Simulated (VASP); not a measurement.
# TePb: zone-centre modes, functional by functional, part 3 of 3

How much do the zone-centre frequencies of TePb depend on the functional? The starting structure is a measured crystal structure from the Crystallography Open Database.

VASP 6.6.1.

Results so far: LDA T1u 35.0 cm⁻¹; LDA at the measured cell T1u 9.0 cm⁻¹; PBEsol T1u 33.4 cm⁻¹; PBE T1u 9.7 cm⁻¹; PBEsol + D3(BJ) T1u 50.7 cm⁻¹; r2SCAN T1u -8.7 cm⁻¹.

### Step 8. Modes with r2SCAN + rVV10

Level of this step: r2SCAN with rVV10; plane waves and PAW (Pb_d, Te) (VASP).

rVV10 adds a nonlocal correlation energy for dispersion. The cell comes from a relaxation at this level, not shown (68.67 Å³).

Input file INCAR:

```
SYSTEM = TePb
PREC = Accurate
ENCUT = 450
EDIFF = 1E-08
NELM = 100
ISMEAR = 0
SIGMA = 0.03
LREAL = .FALSE.
ALGO = Normal
METAGGA = R2SCAN
LUSE_VDW = .TRUE.
IVDW_NL = 2
BPARAM = 11.95
CPARAM = 0.0093
LASPH = .TRUE.
NBANDS = 16
LORBIT = 11
LWAVE = .FALSE.
LCHARG = .FALSE.
KPAR = 2
IBRION = 6
NFREE = 2
POTIM = 0.015
NSW = 1
ISIF = 2
```

Input file POSCAR:

```
TePb
1.0
    0.0000000000      3.2502804496      3.2502804496
    3.2502804496      0.0000000000      3.2502804496
    3.2502804496      3.2502804496      0.0000000000
Pb Te
1 1
Direct
    0.0000000000      0.0000000000      0.0000000000
    0.5000000000      0.5000000000      0.5000000000
```

Input file KPOINTS:

```
Automatic mesh
0
Gamma
6 6 6
0 0 0
```

The projector-augmented-wave data sets are Pb_d and Te (PBE family, release 64).

Started as:

```
> mpirun -np 2 vasp_std
```

Log:

```text
[banner, memory and clock lines left out]
running    2 mpi-ranks, on    1 nodes
[...]
|                                                                             |
|               ----> ADVICE to this user running VASP <----                  |
|                                                                             |
|     You have switched on vdW-DFT.                                           |
|     This routine was written and supplied by Jiri Klimes. We recommend      |
|     that you carefully read and cite the following publications:            |
|       J. Klimes, D.R. Bowler, A. Michelides                                 |
|          J. Phys.: Cond Matt. 22 022201 (2010)                              |
|       J. Klimes, D.R. Bowler, A. Michelides                                 |
|          Phys. Rev. B. 83, 195131 (2011)                                    |
|     and references therein.                                                 |
|                                                                             |

[...]
Total rVV10 correction in eV:      0.5596881    24.6817118
Total rVV10 correction in eV:      0.5596881    24.6817118
DAV:  16    -0.821429762289E+02    0.67961E-07   -0.55682E-09   400   0.672E-04    0.110E-03
Total rVV10 correction in eV:      0.5596868    24.6817118
Total rVV10 correction in eV:      0.5596868    24.6817118
DAV:  17    -0.821429761981E+02    0.30805E-07   -0.18758E-09   336   0.682E-04    0.531E-04
Total rVV10 correction in eV:      0.5596864    24.6817118
Total rVV10 correction in eV:      0.5596864    24.6817118
DAV:  18    -0.821429761970E+02    0.11132E-08   -0.41810E-10   336   0.247E-04
Total rVV10 correction in eV:      0.5596859    24.6817118
Total rVV10 correction in eV:      0.5596859    24.6817118
Total rVV10 correction in eV:      0.5596861    24.6817118
Total rVV10 correction in eV:      0.5596861    24.6817118
   1 F= -.82142976E+02 E0= -.82142976E+02  d E =-.444816E-14
[... from here on, the cycles between the ionic steps are left out ...]
   2 F= -.82142958E+02 E0= -.82142958E+02  d E =-.427723E-14
   3 F= -.82142958E+02 E0= -.82142958E+02  d E =-.430702E-14
   4 F= -.82142955E+02 E0= -.82142955E+02  d E =-.430896E-14
   5 F= -.82142955E+02 E0= -.82142955E+02  d E =-.432872E-14
 Finite differences progress:
  Degree of freedom:   2/  2
  Displacement:        2/  2
  Total:               4/  4
```

The job ended after 3.5 min (2 MPI ranks of AMD EPYC 9R45, shared host; peak memory 0.64 GiB; 6.9 min of CPU time).

OUTCAR, selected parts (step 8):

```text
  Total        0.0049553      0.0015439      0.0015439      0.0000000      0.0000000      0.0000000
  in kB        0.1156080      0.0360183      0.0360183      0.0000000      0.0000000      0.0000000
  external PRESSURE =       0.0625482 kB  Pullay stress =       0.0000000 kB

 POSITION                                       TOTAL-FORCE (eV/Angst)
 -----------------------------------------------------------------------------------
      0.00000      0.00000      0.00000        -0.002839      0.000000      0.000000
      3.23528      3.25028      3.25028         0.002839      0.000000      0.000000
 -----------------------------------------------------------------------------------
    total drift:                                0.000062      0.000000      0.000000

  FREE ENERGIE OF THE ION-ELECTRON SYSTEM (eV)
  ---------------------------------------------------
  free  energy   TOTEN  =       -82.1429550697 eV

  energy  without entropy=      -82.1429550697  energy(sigma->0) =      -82.14295507

[... 1 part as in an earlier step ...]

[... 2 further parts left out ...]
[key lines of the parts left out:]
E-fermi :   5.4111
```

With r2SCAN + rVV10 the mode is T1u 25.4 cm⁻¹, -9.6 cm⁻¹ from LDA.

### Step 9. Modes with HSE06

HSE06 mixes in a quarter of exact exchange at short range, at far higher cost; in semiconductors this cures much of the gap error, while metals seldom gain. This run uses a 4×4×4 mesh. The cell comes from a relaxation at this level, not shown (69.01 Å³). Its starting orbitals come from a semilocal run on the same mesh, not shown.

INCAR: that of step 8 with these lines changed.

```diff
@@ -9,9 +9,9 @@
 ALGO = Normal
-METAGGA = R2SCAN
-LUSE_VDW = .TRUE.
-IVDW_NL = 2
-BPARAM = 11.95
-CPARAM = 0.0093
+LHFCALC = .TRUE.
+AEXX = 0.25
+GGA = PE
+HFSCREEN = 0.2
 LASPH = .TRUE.
 NBANDS = 16
+PRECFOCK = Fast
 LORBIT = 11
```

Input file POSCAR:

```
TePb
1.0
    0.0000000000      3.2556151818      3.2556151818
    3.2556151818      0.0000000000      3.2556151818
    3.2556151818      3.2556151818      0.0000000000
Pb Te
1 1
Direct
    0.0000000000      0.0000000000      0.0000000000
    0.5000000000      0.5000000000      0.5000000000
```

Input file KPOINTS:

```
Automatic mesh
0
Gamma
4 4 4
0 0 0
```

Started as:

```
> mpirun -np 2 vasp_std
```

Log:

```text
[banner, memory and clock lines left out]
running    2 mpi-ranks, on    1 nodes
[...]
LDA part: xc-table for (Slater+PW92), standard interpolation
 found WAVECAR, reading the header
 POSCAR, INCAR and KPOINTS ok, starting setup
[...]
reading WAVECAR
 the WAVECAR file was read successfully
 initial charge from wavefunction
 entering main loop
       N       E                     dE             d eps       ncg     rms          rms(c)
DAV:   1    -0.899400286385E+01   -0.89940E+01   -0.13702E+00   272   0.111E+01    0.927E+00
DAV:   2    -0.900238674537E+01   -0.83839E-02   -0.45216E-02   296   0.143E+00    0.593E+00
DAV:   3    -0.899959951115E+01    0.27872E-02   -0.48531E-03   400   0.692E-01    0.367E+00
DAV:   4    -0.899914767040E+01    0.45184E-03   -0.15985E-03   336   0.327E-01    0.222E+00
[...]
DAV:  17    -0.899907285449E+01   -0.23321E-07   -0.61460E-10   200   0.400E-04    0.281E-03
DAV:  18    -0.899907287156E+01   -0.17069E-07   -0.31119E-10   192   0.346E-04    0.170E-03
DAV:  19    -0.899907288072E+01   -0.91625E-08   -0.19101E-10   200   0.332E-04
   1 F= -.89990729E+01 E0= -.89990729E+01  d E =-.942689E-24
[... from here on, the cycles between the ionic steps are left out ...]
   2 F= -.89991465E+01 E0= -.89991465E+01  d E =-.106639E-23
   3 F= -.89991465E+01 E0= -.89991465E+01  d E =-.109514E-23
   4 F= -.89991436E+01 E0= -.89991436E+01  d E =-.113453E-23
   5 F= -.89991436E+01 E0= -.89991436E+01  d E =-.123780E-23
 Finite differences progress:
  Degree of freedom:   2/  2
  Displacement:        2/  2
  Total:               4/  4
```

Wall time 13 min (2 MPI ranks); peak memory 0.56 GiB; 27 min of CPU time.

OUTCAR, selected parts (step 9):

```text
  Total        0.0023796     -0.0009819     -0.0009819     -0.0000000     -0.0000000      0.0000000
  in kB        0.0552446     -0.0227945     -0.0227945     -0.0000000     -0.0000000      0.0000000
  external PRESSURE =       0.0032185 kB  Pullay stress =       0.0000000 kB

 POSITION                                       TOTAL-FORCE (eV/Angst)
 -----------------------------------------------------------------------------------
      0.00000      0.00000      0.00000         0.008503      0.000000      0.000000
      3.24062      3.25562      3.25562        -0.008503      0.000000      0.000000
 -----------------------------------------------------------------------------------
    total drift:                               -0.000007     -0.000058      0.000006

  FREE ENERGIE OF THE ION-ELECTRON SYSTEM (eV)
  ---------------------------------------------------
  free  energy   TOTEN  =        -8.9991436174 eV

  energy  without entropy=       -8.9991436174  energy(sigma->0) =       -8.99914362

[... 3 further parts left out ...]
[key lines of the parts left out:]
E-fermi :   5.2485
```

With HSE06 the mode is T1u -44.1 cm⁻¹; T1u, real with LDA, turns imaginary, on another mesh, which alone can do this. Imaginary, given as negative numbers: T1u.

### Step 10. Comparison

| run | T1u | imaginary modes, each partner counted | method | core minutes |
| --- | --- | --- | --- | --- |
| LDA | 35.0 | 0 | perturbation theory | 2.37 |
| LDA at the measured cell | 9.0 | 0 | perturbation theory | 2.37 |
| PBEsol | 33.4 | 0 | perturbation theory | 2.97 |
| PBE | 9.7 | 0 | perturbation theory | 2.9 |
| PBEsol + D3(BJ) | 50.7 | 0 | finite displacements | 0.767 |
| r2SCAN | -8.7 | 3 | finite displacements | 3.47 |
| r2SCAN + rVV10 | 25.4 | 0 | finite displacements | 6.93 |
| HSE06 | -44.1 | 3 | finite displacements | 26.6 |

Modes are in cm⁻¹, degenerate ones as one, matched between runs by symmetry and order. A number in brackets counts the listed modes of one symmetry from the lowest. The symmetry labels come from an automatic analysis and can be wrong where levels nearly coincide. Core minutes are wall time times ranks of the run shown, on a shared host.

### Step 11. What came out

| Quantity | Value |
| --- | --- |
| T1u, LDA | 35.0 cm⁻¹ |
| T1u, LDA at the measured cell | 9.0 cm⁻¹ |
| T1u, PBEsol | 33.4 cm⁻¹ |
| T1u, PBE | 9.7 cm⁻¹ |
| T1u, PBEsol + D3(BJ) | 50.7 cm⁻¹ |
| T1u, r2SCAN | -8.7 cm⁻¹ |
| T1u, r2SCAN + rVV10 | 25.4 cm⁻¹ |
| T1u, HSE06 | -44.1 cm⁻¹ |

Among the runs matched mode by mode, on the cells relaxed at each level, the T1u mode of TePb lies between -44.1 cm⁻¹ (HSE06, on a 4×4×4 mesh) and 50.7 cm⁻¹ (PBEsol + D3(BJ)). Taking the measured cell, +3.6 % in volume, instead of the one relaxed with LDA moves T1u by -26.0 cm⁻¹. Imaginary modes appear with r2SCAN and HSE06; there the symmetric structure may be unstable, or the settings too coarse. Some levels use perturbation theory and the others finite displacements, so their times can't be compared. LASPH is on in some of these runs and off in others, which adds a little to the differences. The dielectric constants and Born charges in the logs aren't compared here; at a small gap they can be far off, and in a run without a gap they mean nothing. The mesh isn't converged: on an 8×8×8 mesh, in a run told elsewhere, T1u with LDA is 43.8 cm⁻¹ in place of 35.0. Spin-orbit coupling is left out, which can matter with elements this heavy. The translations, which should lie at zero, come out at up to 2.0 cm⁻¹ with LDA at the measured cell; the modes of such a run are uncertain by as much or more. HSE06 ran on a coarser mesh (4×4×4), which moves cell and modes too. The frequencies are harmonic, and the splitting of polar modes by their long-range field is left out. Further runs on this material are not shown.

### Rerun: too coarse a k mesh for the modes

The main run discussed here is from an earlier part, so its input isn't shown above.

The reference modes, of the phonon run of TePb at LDA with ENCUT = 450, a volume of 32.56 Å³ an atom, a 6×6×6 mesh and EDIFF = 1e-08, come from a 6×6×6 mesh. Force constants can need a much denser mesh than the energy does, above all for a soft mode, which is a small difference of large terms, or where a displacement moves states near the Fermi level. VASP doesn't warn of that.

Below, "first run" is the phonon run of TePb at LDA with ENCUT = 450, a volume of 32.56 Å³ an atom, a 6×6×6 mesh and EDIFF = 1e-08, whose input and log are not printed here. The reruns have denser meshes, and leave the response to a field out to save time. Changes from the first run's INCAR to the rerun's:

```diff
-LEPSILON = .TRUE.
```

The rerun's KPOINTS:

```
Automatic mesh
0
Gamma
16 16 16
0 0 0
```

The runs side by side (optical modes are numbered from each first run's own lowest and followed by their patterns; imaginary ones are negative):

| run | k mesh | optical mode 1 (cm⁻¹) | wall time |
| --- | --- | --- | --- |
| first run | 6×6×6 | 35.0 | 71 s on 2 ranks |
| the same again | 6×6×6 | 35.0 | 2.3 min on 2 ranks |
| test | 8×8×8 | 43.8 | 59 s on 2 ranks |
| test | 10×10×10 | 46.8 | 2.2 min on 2 ranks |
| test | 12×12×12 | 47.8 | 2 min on 2 ranks |
| rerun | 16×16×16 | 48.4 | 4.1 min on 4 ranks |

The last three rows agree within 1.7 cm⁻¹, so the tabulated values have converged to about that. The first run was on 2 MPI ranks of AMD EPYC 9R45 (Zen 5), shared host. The later ones used another build of VASP 6.6.1, on AMD EPYC (Zen 3 and Zen 4) in virtual machines on shared hosts, so their times compare only roughly.

The following had the same fault, and got the rerun's setting too:

| run | quantity | first | rerun | wall time of the rerun |
| --- | --- | --- | --- | --- |
| r2SCAN with rVV10 phonon run (step 8) | optical mode 1 (cm⁻¹) | 25.4 | 35.0 | 13 min on 8 ranks |

Optical mode 1 goes from 35.0 to 48.4 cm⁻¹ (+38.1 %). The rerun replaces the reference's values. Runs above that weren't repeated still carry their own mesh's error, and shouldn't be taken as converged.

[Lines on the potential files, build, host, timing and source positions are cut from VASP's logs without a mark.]

[Logs are printed without paths, hosts, clocks, repeated set-up lines and the standing remarks that a program may print on its own settings, such as how far it seeks lower states.]

[Hosts, paths, dates, database ids (printed as entryN), source tags and the programs' standing remarks are cut or masked in the printed files.]
